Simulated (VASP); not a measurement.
# BAs (F-43m) in VASP: dielectric tensor with r2SCAN

Aim: the dielectric tensor of BAs with r2SCAN.

Everything below comes from runs of VASP 6.6.1. Logs are shortened: lines on timing, memory, paths and dates and some standing lists are left out, and cuts for length are marked.

### 1 The cell of the first run

The structure is cubic, space group F-43m (No. 216). The conventional cell has a = 4.784 Å, b = 4.784 Å, c = 4.784 Å, α = 90.00°, β = 90.00°, γ = 90.00°. Within 2.7 Å of B (site symmetry -43m) lie 4 As at 2.07 Å. As (site symmetry -43m) has 4 B at 2.07 Å within 2.7 Å.

### 2 Dielectric tensor, r2SCAN

Contents of INCAR:

```
  ALGO = Normal
  EDIFF = 1E-8
  ENCUT = 520
  ISIF = 2
  ISMEAR = 0
  LASPH = True
  LCALCEPS = True
  LCHARG = False
  LMIXTAU = True
  LREAL = False
  LWAVE = False
  METAGGA = R2SCAN
  NELM = 80
  PREC = Accurate
  SIGMA = 0.01
```

Contents of KPOINTS:

```
k-points
0
Gamma
  8 8 8
```

Contents of POSCAR:

```
BAs
1.0
    0.0000000000      2.3918700258      2.3918700258
    2.3918700258      0.0000000000      2.3918700258
    2.3918700258      2.3918700258      0.0000000000
B As
1 1
Direct
    0.0000000000      0.0000000000      0.0000000000
    0.2500000000      0.2500000000      0.2500000000
```

Potentials or basis: VASP PAW PBE potentials, release 64 (B, As).

On the command line:

```console
$ cat potpaw_PBE.64/B/POTCAR potpaw_PBE.64/As/POTCAR > POTCAR
$ mpirun -np 1 vasp_std > vasp.out
```

OUTCAR:

```text
EDIFF = 1E-8
   ENCUT = 520
   ISIF = 2
   ISMEAR = 0
   LASPH = True
   LREAL = False
   METAGGA = R2SCAN
   NELM = 80
   PREC = Accurate

 ion  position               nearest neighbor table
   1  0.000  0.000  0.000-   2 2.07   2 2.07   2 2.07   2 2.07
   2  0.250  0.250  0.250-   1 2.07   1 2.07   1 2.07   1 2.07

  LATTYP: Found a face centered cubic cell.
 ALAT       =     4.7837400516

  Lattice vectors:

 A1 = (   0.0000000000,   2.3918700258,   2.3918700258)
 A2 = (   2.3918700258,   0.0000000000,   2.3918700258)
 A3 = (   2.3918700258,   2.3918700258,   0.0000000000)

Analysis of symmetry for initial positions (statically):
=====================================================================
 Subroutine PRICEL returns:
 Original cell was already a primitive cell.

 Routine SETGRP: Setting up the symmetry group for a
 face centered cubic supercell.

 Subroutine GETGRP returns: Found 24 space group operations
 (whereof 24 operations were pure point group operations)
 out of a pool of 48 trial point group operations.

The static configuration has the point symmetry T_d .

Analysis of symmetry for dynamics (positions and initial velocities):
=====================================================================
 Subroutine PRICEL returns:
 Original cell was already a primitive cell.

 Routine SETGRP: Setting up the symmetry group for a
 face centered cubic supercell.

 Subroutine GETGRP returns: Found 24 space group operations
 (whereof 24 operations were pure point group operations)
 out of a pool of 48 trial point group operations.

The dynamic configuration has the point symmetry T_d .

 Subroutine INISYM returns: Found 24 space group operations
 (whereof 24 operations are pure point group operations),
 and found     1 'primitive' translations

----------------------------------------------------------------------------------------

                                     Primitive cell

  volume of cell :      27.3680

  direct lattice vectors                    reciprocal lattice vectors
     0.000000000  2.391870026  2.391870026    -0.209041459  0.209041459  0.209041459
     2.391870026  0.000000000  2.391870026     0.209041459 -0.209041459  0.209041459
     2.391870026  2.391870026  0.000000000     0.209041459  0.209041459 -0.209041459

  length of vectors
     3.382615030  3.382615030  3.382615030     0.362070428  0.362070428  0.362070428

  position of ions in fractional coordinates (direct lattice)
     0.000000000  0.000000000  0.000000000
     0.250000000  0.250000000  0.250000000

  ion indices of the primitive-cell ions
   primitive index   ion index
                 1           1
                 2           2

----------------------------------------------------------------------------------------

 KPOINTS: k-points

Automatic generation of k-mesh.
 Grid dimensions read from file:
 generate k-points for:    8    8    8

 Generating k-lattice:

  Cartesian coordinates                     Fractional coordinates (reciprocal lattice)
    -0.026130182  0.026130182  0.026130182     0.125000000  0.000000000  0.000000000
     0.026130182 -0.026130182  0.026130182     0.000000000  0.125000000  0.000000000
     0.026130182  0.026130182 -0.026130182     0.000000000  0.000000000  0.125000000

  Length of vectors
     0.045258803  0.045258803  0.045258803

  Shift w.r.t. Gamma in fractional coordinates (k-lattice)
     0.000000000  0.000000000  0.000000000

 Subroutine IBZKPT returns following result:
 ===========================================

 Found     29 irreducible k-points:

 Following reciprocal coordinates:
            Coordinates               Weight
  0.000000  0.000000  0.000000      1.000000
  0.125000  0.000000  0.000000      8.000000
  0.250000  0.000000  0.000000      8.000000
  0.375000  0.000000  0.000000      8.000000
  0.500000  0.000000  0.000000      4.000000
  0.125000  0.125000  0.000000      6.000000
[... 16 lines left out ...]
  0.500000  0.250000  0.125000     48.000000
 -0.375000  0.250000  0.125000     24.000000
 [... further k-points ...]
   k-points           NKPTS =     29   k-points in BZ     NKDIM =     29   number of bands    NBANDS=      8
   number of dos      NEDOS =    301   number of ions     NIONS =      2
   total plane-waves  NPLWV =  21952
   dimension x,y,z NGX =    28 NGY =   28 NGZ =   28
   dimension x,y,z NGXF=    56 NGYF=   56 NGZF=   56
   ions per type =               1   1
   NGX,Y,Z   is equivalent  to a cutoff of  13.76, 13.76, 13.76 a.u.
   NGXF,Y,Z  is equivalent  to a cutoff of  27.52, 27.52, 27.52 a.u.
 SYSTEM =  unknown system
   PREC   = accura    normal or accurate (medium, high low for compatibility)
   ISTART =      0    job   : 0-new  1-cont  2-samecut
   ICHARG =      2    charge: 1-file 2-atom 10-const
   ISPIN  =      1    spin polarized calculation?
   LNONCOLLINEAR =      F non collinear calculations
   LSORBIT =      F    spin-orbit coupling
   LASPH  =      T    aspherical Exc in radial PAW
   ENCUT  =  520.0 eV  38.22 Ry    6.18 a.u.   6.29  6.29  6.29*2*pi/ulx,y,z
   NELM   =     80;   NELMIN=  2; NELMDL= -5     # of ELM steps
   EDIFF  = 0.1E-07   stopping-criterion for ELM
   LREAL  =      F    real-space projection
   EDIFFG = 0.1E-06   stopping-criterion for IOM
   NSW    =      0    number of steps for IOM
   IBRION =     -1    ionic relax: 0-MD 1-quasi-New 2-CG
   NFREE  =      0    steps in history (QN), initial steepest desc. (CG)
   ISIF   =      2    stress and relaxation
   ISYM   =      2    0-nonsym 1-usesym 2-fastsym
   POTIM  = 0.5000    time-step for ionic-motion
   TEBEG  =    0.0;   TEEND  =   0.0 temperature during run
   PSTRESS=    0.0 pullay stress
   NELECT =       8.0000    total number of electrons
   NUPDOWN=      -1.0000    fix difference up-down
   EMIN   =  10.00;   EMAX   =-10.00  energy-range for DOS
   EFERMI =   0.00;   METHOD = LEGACY
   ISMEAR =     0;   SIGMA  =   0.01  broadening in eV -4-tet -1-fermi 0-gaus
   EFERMI_NEDOS =   21; number of points for ismear=-14 and -15
   IALGO  =     38    algorithm
   IMIX   =      4    mixing-type and parameters
     AMIX     =   0.40;   BMIX     =  1.00
     AMIX_MAG =   1.60;   BMIX_MAG =  1.00
  volume/ion in A,a.u.               =      13.68        92.34
  Fermi-wavevector in a.u.,A,eV,Ry     =   1.086485  2.053160 16.061006  1.180451
  Thomas-Fermi vector in A             =   2.222623
   LORBIT       =      0    0 simple, 1 ext, 2 COOP (PROOUT), +10 PAW based schemes
   METAGGA = R2SCAN    functional components
   LHFCALC =     F    Hartree Fock is set to
   AEXX    =    0.0000 exact exchange contribution
   IVDW    =     0    specifies the selected vdW correction
   LEPSILON=     F    determine dielectric tensor
   LRPA    =     F    only Hartree local field effects (RPA)
   LRPA       =     F
 non-spin polarized calculation
 Gauss-broadening in eV      SIGMA  =   0.01
  energy-cutoff  :      520.00
  volume of cell :       27.37
 maximum number of plane-waves:       754
 NGX is ok and might be reduce to    28
   NGX = 13   NGY = 13   NGZ = 13

 number of electron       8.0000000 magnetization

 Free energy of the ion-electron system (eV)
  ---------------------------------------------------
  ext. energy  EPLUGINS =         0.00000000
  ---------------------------------------------------
  free energy    TOTEN  =       -22.25409322 eV

  energy without entropy =      -22.25409322  energy(sigma->0) =      -22.25409322

 E-fermi :   6.0300     XC(G=0): -11.1138

 val. band max:        5.9776313157   @ k =   0.0000   0.0000   0.0000
 cond. band min:   10000.0000000000   @ k =   0.0000   0.0000   0.0000
 fundamental gap:   9994.0223686843
 Fermi energy:         6.0300168472

 k-point     1 :       0.0000    0.0000    0.0000
  band No.  band energies     occupation
      1     -10.1410      2.00000
      2       5.9772      2.00000
      3       5.9773      2.00000
      4       5.9776      2.00000
      5   10000.0000      0.00000
      6   10000.0000      0.00000
      7   10000.0000      0.00000
      8   10000.0000      0.00000
[... 243 lines left out ...]
 k-point    24 :      -0.3750    0.2500    0.1250
  band No.  band energies     occupation
      1      -6.5218      2.00000
      2      -2.7426      2.00000
      3       1.2005      2.00000
      4       2.7511      2.00000
      5   10000.0000      0.00000
      6   10000.0000      0.00000
      7   10000.0000      0.00000
      8   10000.0000      0.00000

 [... further k-points ...]

------------------------ aborting loop because EDIFF is reached ----------------------------------------

            Ionic dipole moment: p[ion]=(     5.97968     5.97968     5.97968 ) |e| Angst

 Total electronic dipole moment: p[elc]=(     0.00395     0.00395     0.01634 ) |e| Angst

 MACROSCOPIC STATIC DIELECTRIC TENSOR (including local field effects)
 ------------------------------------------------------
           9.202427     0.000000     0.000000
           0.000000     9.202427    -0.000000
           0.000000     0.000000     9.202427
 ------------------------------------------------------

 PIEZOELECTRIC TENSOR (including local field effects) (e Angst)
          XX          YY          ZZ          XY          YZ          ZX
  --------------------------------------------------------------------------------
  x    -0.00000     0.00000     0.00000     0.00000     0.01910    -0.00000
  y    -0.00000     0.00000    -0.00000     0.00000     0.00000     0.01910
  z     0.00000     0.00000    -0.00000     0.01910     0.00000    -0.00000

 PIEZOELECTRIC TENSOR (including local field effects) (C/m^2)
          XX          YY          ZZ          XY          YZ          ZX
  --------------------------------------------------------------------------------
  x    -0.00000     0.00000     0.00000     0.00000     0.01118    -0.00000
  y    -0.00000     0.00000    -0.00000     0.00000     0.00000     0.01118
  z     0.00000     0.00000    -0.00000     0.01118     0.00000    -0.00000

 BORN EFFECTIVE CHARGES (including local field effects) (in |e|, cummulative output)
 ---------------------------------------------------------------------------------
 ion    1
    1    -0.39892    -0.00000    -0.00000
    2    -0.00000    -0.39892    -0.00000
    3    -0.00000     0.00000    -0.39892
 ion    2
    1     0.39892    -0.00000    -0.00000
    2    -0.00000     0.39892    -0.00000
    3     0.00000     0.00000     0.39892

  FORCE on cell =-STRESS in cart. coord.  units (eV):
  Direction    XX          YY          ZZ          XY          YZ          ZX
  --------------------------------------------------------------------------------------
  -------------------------------------------------------------------------------------
  Total        0.0434970      0.0434970      0.0434970      0.0000000      0.0000000     -0.0000000
  in kB        2.5464052      2.5464052      2.5464052      0.0000000      0.0000000     -0.0000000
  external PRESSURE =       2.5464052 kB  Pullay stress =       0.0000000 kB

 VOLUME and BASIS-vectors are now :
 -----------------------------------------------------------------------------
  energy-cutoff  :      520.00
  volume of cell :       27.37
      direct lattice vectors                 reciprocal lattice vectors
     0.000000000  2.391870026  2.391870026    -0.209041459  0.209041459  0.209041459
     2.391870026  0.000000000  2.391870026     0.209041459 -0.209041459  0.209041459
     2.391870026  2.391870026  0.000000000     0.209041459  0.209041459 -0.209041459

 POSITION                                       TOTAL-FORCE (eV/Angst)
 -----------------------------------------------------------------------------------
      0.00000      0.00000      0.00000        -0.000000     -0.000000     -0.000000
      1.19594      1.19594      1.19594         0.000000      0.000000      0.000000
 -----------------------------------------------------------------------------------
    total drift:                               -0.000000     -0.000000     -0.000000

  FREE ENERGIE OF THE ION-ELECTRON SYSTEM (eV)
  ---------------------------------------------------
  free  energy   TOTEN  =       -22.2540932164 eV

  energy  without entropy=      -22.2540932164  energy(sigma->0) =      -22.25409322
```

Wall time 16 min (1 thread of Intel Xeon 6975P-C (Granite Rapids), shared host); peak memory 0.3 GiB.

Results:

```
Band gap on the k mesh                  : 1.39 eV, indirect (least direct gap 3.44 eV)
Electronic dielectric tensor (diagonal) : 9.20
Born charges (mean of the diagonal)     : B -0.40; As +0.40 e
```

Levels at points of the mesh, in eV from the valence-band top:
| k point | band 1 | band 2 | band 3 | band 4 | band 5 | band 6 | band 7 | band 8 |
| --- | --- | --- | --- | --- | --- | --- | --- | --- |
| (0.00, 0.00, 0.00) | -16.12 | 0.00 | 0.00 | 0.00 | 3.44 | 3.44 | 3.44 | 5.10 |
| (0.50, 0.00, 0.00) | -13.11 | -9.21 | -1.93 | -1.93 | 2.95 | 5.05 | 5.05 | 9.57 |
| (0.50, 0.50, 0.00) | -11.68 | -9.04 | -4.29 | -4.29 | 1.62 | 1.70 | 12.12 | 12.12 |

Electronic dielectric tensor:
```
9.20 0.00 0.00
0.00 9.20 0.00
0.00 0.00 9.20
```

Born effective charge tensors (e):
atom 1, B
```
-0.40  0.00  0.00
 0.00 -0.40  0.00
 0.00  0.00 -0.40
```
atom 2, As
```
0.40 0.00 0.00
0.00 0.40 0.00
0.00 0.00 0.40
```

Dipole moments of the cell (e·Å, modulo the quantum; the electronic one includes what the last applied field induces): ionic 5.980, 5.980, 5.980; electronic 0.004, 0.004, 0.016

Caveat: the PAW data sets were made with another functional, which shifts forces and pressure a little.

Where the log of VASP gives a gap of about 10000 eV, its empty bands hold a placeholder energy. The results here don't use that gap.

Checking the settings:

The output of the VASP run above holds a warning:

```
One or more components of EFIELD_PEAD are too large for comfort. In
all probability, you are too near to the onset of Zener tunneling.
Possible SOLUTIONS:
) Choose a smaller electric field.
) Use a less dense grid of k-points.
```

The finite field is too strong for this gap and k mesh. Near the onset of Zener tunnelling the polarised state is no longer stable, and the response needn't be linear. A weaker field also needs a tight EDIFF, as the signal shrinks with it.

The run was repeated with this line in the INCAR, all else as before:

```
EFIELD_PEAD = 0.002 0.002 0.002
```

The warning no longer appears.

|  | first run | second run |
| --- | --- | --- |
| electronic dielectric constant, mean of the diagonal | 9.20 | 9.18 |
| largest Born charge in size, mean of the diagonal (e) | 0.40 | 0.40 |

Here the values hardly move, which could only be known by checking.

Both runs used VASP 6.6.1, the later one in a build with local bug fixes. The second took 7.6 min on one core of an Intel Xeon 6975P-C, on a shared host.
